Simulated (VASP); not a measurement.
# CaMn2Bi2: input slips in a magnetic run and what they do, part 2 of 2

Some runs on the magnet CaMn2Bi2 get a fault in the input on purpose. Which of them show, and how? The starting structure is a computed structure from the Materials Project. The reference starts from ferromagnetic moments.

VASP 6.6.1.

Results so far: reference 4.12 μB on Mn; starting moments of zero 0.00 μB on Mn.

### 5. Run with a smearing far too wide

Level of this step: PBEsol, spin-polarised from a ferromagnetic start; plane waves and PAW (Bi_d, Mn_pv, Ca_sv) (VASP).

A slip made on purpose: a smearing far too wide. Against step 2 the input has ISMEAR = -1 and SIGMA = 0.8 (also changed: NELM).

Input file INCAR:

```
SYSTEM = CaMn2Bi2
PREC = Accurate
ENCUT = 400
EDIFF = 1E-06
NELM = 60
ISMEAR = -1
SIGMA = 0.8
LREAL = .FALSE.
ALGO = Normal
GGA = PS
NBANDS = 43
ISPIN = 2
MAGMOM = 0 0 4 4 0
LMAXMIX = 4
LORBIT = 11
LWAVE = .FALSE.
LCHARG = .FALSE.
KPAR = 4
```

Input file POSCAR:

```
CaMn2Bi2
1.0
    4.6263818529      0.0000000000      0.0000000000
   -2.3131909265      4.0065642123      0.0000000000
    0.0000000000      0.0000000000      7.7287920000
Bi Mn Ca
2 2 1
Direct
    0.3333333333      0.6666666667      0.7511910000
    0.6666666667      0.3333333333      0.2488090000
    0.3333333333      0.6666666667      0.3792650000
    0.6666666667      0.3333333333      0.6207350000
    0.0000000000      0.0000000000      0.0000000000
```

Input file KPOINTS:

```
Automatic mesh
0
Gamma
8 8 4
0 0 0
```

Potentials, in the order of the species: Bi_d, Mn_pv and Ca_sv (PBE family, release 64).

Launch:

```bash
$ mpirun -np 4 vasp_std
```

Output:

```text
[... set-up lines as in an earlier step ...]
 entering main loop
       N       E                     dE             d eps       ncg     rms          rms(c)
DAV:   1     0.717849806683E+03    0.71785E+03   -0.31444E+04  6068   0.151E+03
DAV:   2     0.312865608068E+02   -0.68656E+03   -0.66948E+03  6048   0.475E+02
DAV:   3    -0.327935366532E+02   -0.64080E+02   -0.61828E+02  6999   0.161E+02
DAV:   4    -0.365552676438E+02   -0.37617E+01   -0.36285E+01  9098   0.358E+01
[...]
DAV:  28    -0.342511080132E+02   -0.13967E-05   -0.13973E-05  3403   0.403E-04    0.510E-05
DAV:  29    -0.342511090753E+02   -0.10621E-05   -0.10618E-05  3382   0.333E-04    0.101E-04
DAV:  30    -0.342511098191E+02   -0.74375E-06   -0.74364E-06  3349   0.255E-04
 -----------------------------------------------------------------------------
|                                                                             |
|           W    W    AA    RRRRR   N    N  II  N    N   GGGG   !!!           |
|           W    W   A  A   R    R  NN   N  II  NN   N  G    G  !!!           |
|           W    W  A    A  R    R  N N  N  II  N N  N  G       !!!           |
|           W WW W  AAAAAA  RRRRR   N  N N  II  N  N N  G  GGG   !            |
|           WW  WW  A    A  R   R   N   NN  II  N   NN  G    G                |
|           W    W  A    A  R    R  N    N  II  N    N   GGGG   !!!           |
|                                                                             |
|     Your highest band is occupied at some k-points! Unless you are          |
|     performing a calculation for an insulator or semiconductor, without     |
|     unoccupied bands, you have included TOO FEW BANDS!! Please increase     |
|     the parameter NBANDS in file INCAR to ensure that the highest band      |
|     is unoccupied at all k-points. It is always recommended to include      |
|     a few unoccupied bands to accelerate the convergence of                 |
|     molecular-dynamics runs (even for insulators or semiconductors),        |
|     since the presence of unoccupied bands improves wavefunction            |
|     prediction and helps to suppress 'band-crossings'.                      |
|                                                                             |
 -----------------------------------------------------------------------------

   1 F= -.34251110E+02 E0= -.28291535E+02  d E =-.119192E+02  mag=     3.1925
```

Wall time 3.8 min (4 MPI ranks of Intel Xeon Platinum 8488C (Sapphire Rapids), shared host); peak memory 1.6 GiB.

Parts of OUTCAR (step 5):

```text
  Total       -3.9371982     -3.9371982     -4.5262631      0.0000000      0.0000000     -0.0000000
  in kB      -44.0324307    -44.0324307    -50.6203532      0.0000000      0.0000000     -0.0000000
  external PRESSURE =     -46.2284048 kB  Pullay stress =       0.0000000 kB

 POSITION                                       TOTAL-FORCE (eV/Angst)
 -----------------------------------------------------------------------------------
     -0.00000      2.67104      5.80580        -0.000000     -0.000000     -0.752977
      2.31319      1.33552      1.92299         0.000000      0.000000      0.752977
     -0.00000      2.67104      2.93126        -0.000000      0.000000      0.311194
      2.31319      1.33552      4.79753         0.000000     -0.000000     -0.311194
      0.00000      0.00000      0.00000        -0.000000      0.000000     -0.000000
 -----------------------------------------------------------------------------------
    total drift:                               -0.000000      0.000000     -0.000000

  FREE ENERGIE OF THE ION-ELECTRON SYSTEM (eV)
  ---------------------------------------------------
  free  energy   TOTEN  =       -34.2511098191 eV

  energy  without entropy=      -22.3319597437  energy(sigma->0) =      -28.29153478

 magnetization (x)
# of ion       s       p       d       tot
------------------------------------------
    1        0.002  -0.040   0.003  -0.035
    2        0.002  -0.040   0.003  -0.035
    3        0.015   0.009   1.513   1.538
    4        0.015   0.009   1.513   1.538
    5        0.000  -0.001  -0.004  -0.005
--------------------------------------------------
tot          0.033  -0.062   3.029   3.000

[... 2 parts as in an earlier step ...]

[... 1 further part left out ...]
[key lines of the parts left out:]
E-fermi :   4.8020
```

A smearing far too wide: the moments inside the Mn spheres have a mean size of 1.54 μB, and the cell carries 3.19 μB, with no gap.

### 6. Run with a total moment fixed by a leftover tag

A slip made on purpose: a total moment fixed by a leftover tag. Against step 2 the input has NUPDOWN = 0 (also changed: NELM).

INCAR: that of step 5 with these lines changed.

```diff
@@ -5,4 +5,4 @@
 NELM = 60
-ISMEAR = -1
-SIGMA = 0.8
+ISMEAR = 1
+SIGMA = 0.1
 LREAL = .FALSE.
@@ -18 +18,2 @@
 KPAR = 4
+NUPDOWN = 0
```

POSCAR is that of step 5.

KPOINTS is that of step 5.

Launch:

```bash
$ mpirun -np 4 vasp_std
```

Output:

```text
[... set-up lines as in an earlier step ...]
 entering main loop
       N       E                     dE             d eps       ncg     rms          rms(c)
DAV:   1     0.723429630069E+03    0.72343E+03   -0.31444E+04  6068   0.151E+03
DAV:   2     0.413980343495E+02   -0.68203E+03   -0.66486E+03  6048   0.473E+02
DAV:   3    -0.216674058434E+02   -0.63065E+02   -0.60491E+02  6999   0.160E+02
DAV:   4    -0.253965871038E+02   -0.37292E+01   -0.36143E+01  9098   0.359E+01
[...]
DAV:  21    -0.262329300797E+02   -0.56750E-05   -0.31416E-06  4561   0.725E-03    0.268E-03
DAV:  22    -0.262329312581E+02   -0.11785E-05   -0.52859E-07  3505   0.399E-03    0.123E-03
DAV:  23    -0.262329313852E+02   -0.12706E-06   -0.28508E-07  3472   0.253E-03
   1 F= -.26232931E+02 E0= -.26230153E+02  d E =-.833623E-02  mag=    -0.0000
```

Wall time 3 min (4 MPI ranks); peak memory 1.5 GiB.

From OUTCAR (step 6):

```text
  Total       -9.8361809     -9.8361809    -10.4976086      0.0000000      0.0000000      0.0000000
  in kB     -110.0048632   -110.0048632   -117.4020699      0.0000000      0.0000000      0.0000000
  external PRESSURE =    -112.4705987 kB  Pullay stress =       0.0000000 kB

 POSITION                                       TOTAL-FORCE (eV/Angst)
 -----------------------------------------------------------------------------------
     -0.00000      2.67104      5.80580        -0.000000      0.000000     -1.605404
      2.31319      1.33552      1.92299         0.000000     -0.000000      1.605404
     -0.00000      2.67104      2.93126         0.000000     -0.000000      0.739629
      2.31319      1.33552      4.79753        -0.000000      0.000000     -0.739629
      0.00000      0.00000      0.00000        -0.000000      0.000000     -0.000000
 -----------------------------------------------------------------------------------
    total drift:                               -0.000000      0.000000      0.000000

  FREE ENERGIE OF THE ION-ELECTRON SYSTEM (eV)
  ---------------------------------------------------
  free  energy   TOTEN  =       -26.2329313852 eV

  energy  without entropy=      -26.2245951586  energy(sigma->0) =      -26.23015264

 magnetization (x)
# of ion       s       p       d       tot
------------------------------------------
    1        0.000  -0.034  -0.000  -0.034
    2        0.000  -0.034  -0.000  -0.034
    3        0.000   0.001   0.078   0.079
    4        0.000   0.001   0.078   0.079
    5        0.000  -0.000  -0.015  -0.015
--------------------------------------------------
tot          0.002  -0.068   0.141   0.075

[... 2 parts as in an earlier step ...]

[... 1 further part left out ...]
[key lines of the parts left out:]
E-fermi :   4.7552
```

A total moment fixed by a leftover tag: the moments inside the Mn spheres have a mean size of 0.08 μB, and the cell carries 0.00 μB.

### 7. Run with spin polarisation switched off

A slip made on purpose: spin polarisation switched off. Against step 2 the input has no ISPIN and no MAGMOM (also changed: NELM, NBANDS and LMAXMIX).

INCAR: that of step 6 with these lines changed.

```diff
@@ -10,6 +10,3 @@
 GGA = PS
-NBANDS = 43
-ISPIN = 2
-MAGMOM = 0 0 4 4 0
-LMAXMIX = 4
+NBANDS = 40
 LORBIT = 11
@@ -18,2 +15 @@
 KPAR = 4
-NUPDOWN = 0
```

POSCAR is that of step 6.

KPOINTS is that of step 6.

Launch:

```bash
$ mpirun -np 4 vasp_std
```

Output:

```text
[... set-up lines as in an earlier step ...]
 entering main loop
       N       E                     dE             d eps       ncg     rms          rms(c)
DAV:   1     0.719473142652E+03    0.71947E+03   -0.31767E+04  2896   0.161E+03
DAV:   2     0.360471571131E+02   -0.68343E+03   -0.66972E+03  2824   0.507E+02
DAV:   3    -0.265253873019E+02   -0.62573E+02   -0.60751E+02  3592   0.168E+02
DAV:   4    -0.296312356199E+02   -0.31058E+01   -0.30593E+01  4184   0.360E+01
[...]
DAV:  13    -0.261846381866E+02   -0.21715E-04   -0.19555E-04  3264   0.941E-02    0.573E-02
DAV:  14    -0.261846404346E+02   -0.22480E-05   -0.51691E-05  4088   0.435E-02    0.197E-02
DAV:  15    -0.261846397498E+02    0.68483E-06   -0.88258E-06  3112   0.243E-02
   1 F= -.26184640E+02 E0= -.26182768E+02  d E =-.561520E-02
```

Elapsed: 67 s, on 4 MPI ranks; peak memory 1.1 GiB; 4 min of CPU time.

From OUTCAR (step 7):

```text
  Total      -10.3837986    -10.3837986    -11.4329649      0.0000000      0.0000000      0.0000000
  in kB     -116.1292542   -116.1292542   -127.8628116      0.0000000      0.0000000      0.0000000
  external PRESSURE =    -120.0404400 kB  Pullay stress =       0.0000000 kB

 POSITION                                       TOTAL-FORCE (eV/Angst)
 -----------------------------------------------------------------------------------
     -0.00000      2.67104      5.80580         0.000000     -0.000000     -1.726779
      2.31319      1.33552      1.92299        -0.000000      0.000000      1.726779
     -0.00000      2.67104      2.93126        -0.000000      0.000000      0.884985
      2.31319      1.33552      4.79753         0.000000     -0.000000     -0.884985
      0.00000      0.00000      0.00000        -0.000000      0.000000      0.000000
 -----------------------------------------------------------------------------------
    total drift:                               -0.000000      0.000000      0.000000

  FREE ENERGIE OF THE ION-ELECTRON SYSTEM (eV)
  ---------------------------------------------------
  free  energy   TOTEN  =       -26.1846397498 eV

  energy  without entropy=      -26.1790245494  energy(sigma->0) =      -26.18276802

[... 1 part as in an earlier step ...]

[... 2 further parts left out ...]
[key lines of the parts left out:]
E-fermi :   4.6129
```

Without spin polarisation there are no moments by construction; the energy lies +654.0 meV an atom from the reference.

### 8. Comparison

```tsv
run	ended	mean size of the moment on Mn (μB)	cell (μB)	gap on the mesh (eV)	core minutes
reference	converged	4.12	9.2	none	8.47
a list of starting moments that is one short	stopped by VASP	-	-	-	0.6
starting moments of zero	converged	0.0	0.0	none	12.3
a smearing far too wide	converged	1.54	3.19	none	15.1
a total moment fixed by a leftover tag	converged	0.08	0.0	-	11.9
spin polarisation switched off	converged	0.0	-	none	4.47
```

Core minutes are wall time times ranks of the run shown, on a shared host.

### 9. Results

| Property | Result |
| --- | --- |
| mean size of the moment on Mn, reference | 4.12 μB |
| mean size of the moment on Mn, starting moments of zero | 0.00 μB |
| mean size of the moment on Mn, a smearing far too wide | 1.54 μB |
| mean size of the moment on Mn, a total moment fixed by a leftover tag | 0.08 μB |
| mean size of the moment on Mn, spin polarisation switched off | 0.00 μB |
| run with a list of starting moments that is one short | stopped by VASP |

In words: VASP stopped by itself in the run with a list of starting moments that is one short. Finished, but with signs in the output that stand out against the reference: starting moments of zero, with the Mn moment changed from 4.12 to 0.00 μB and the energy by +654 meV an atom (signs: no moments, where the reference has up to 4.12 μB, a stress of up to 12.8 GPa and forces of up to 1.73 eV/Å); a smearing far too wide, with the Mn moment changed from 4.12 to 1.54 μB (signs: a warning that the highest band is occupied, a largest site moment of 1.54 μB against 4.12 μB, a stress of up to 5.1 GPa, a large entropy term in the energy and forces of up to 0.75 eV/Å); a total moment fixed by a leftover tag, with the Mn moment changed from 4.12 to 0.08 μB and the energy by +644 meV an atom (signs: a largest site moment of 0.08 μB against 4.12 μB, a stress of up to 11.7 GPa and forces of up to 1.61 eV/Å); spin polarisation switched off, with the Mn moment changed from 4.12 to 0.00 μB and the energy by +654 meV an atom (signs: no moments, where the reference has up to 4.12 μB, a stress of up to 12.8 GPa and forces of up to 1.73 eV/Å). Another run with the same input but another start ends lower by 99 meV an atom, with moments of up to 4.0 μB that cancel in the cell; so the state that PBEsol gives here isn't the lowest. Further runs on this material are not shown.

[Lines on the potential files, build, host, timing and source positions are cut from VASP's logs without a mark.]

[Logs are printed without paths, hosts, clocks, repeated set-up lines and the standing remarks that a program may print on its own settings, such as how far it seeks lower states.]

[Hosts, paths, dates, database ids (printed as entryN), source tags and the programs' standing remarks are cut or masked in the printed files.]
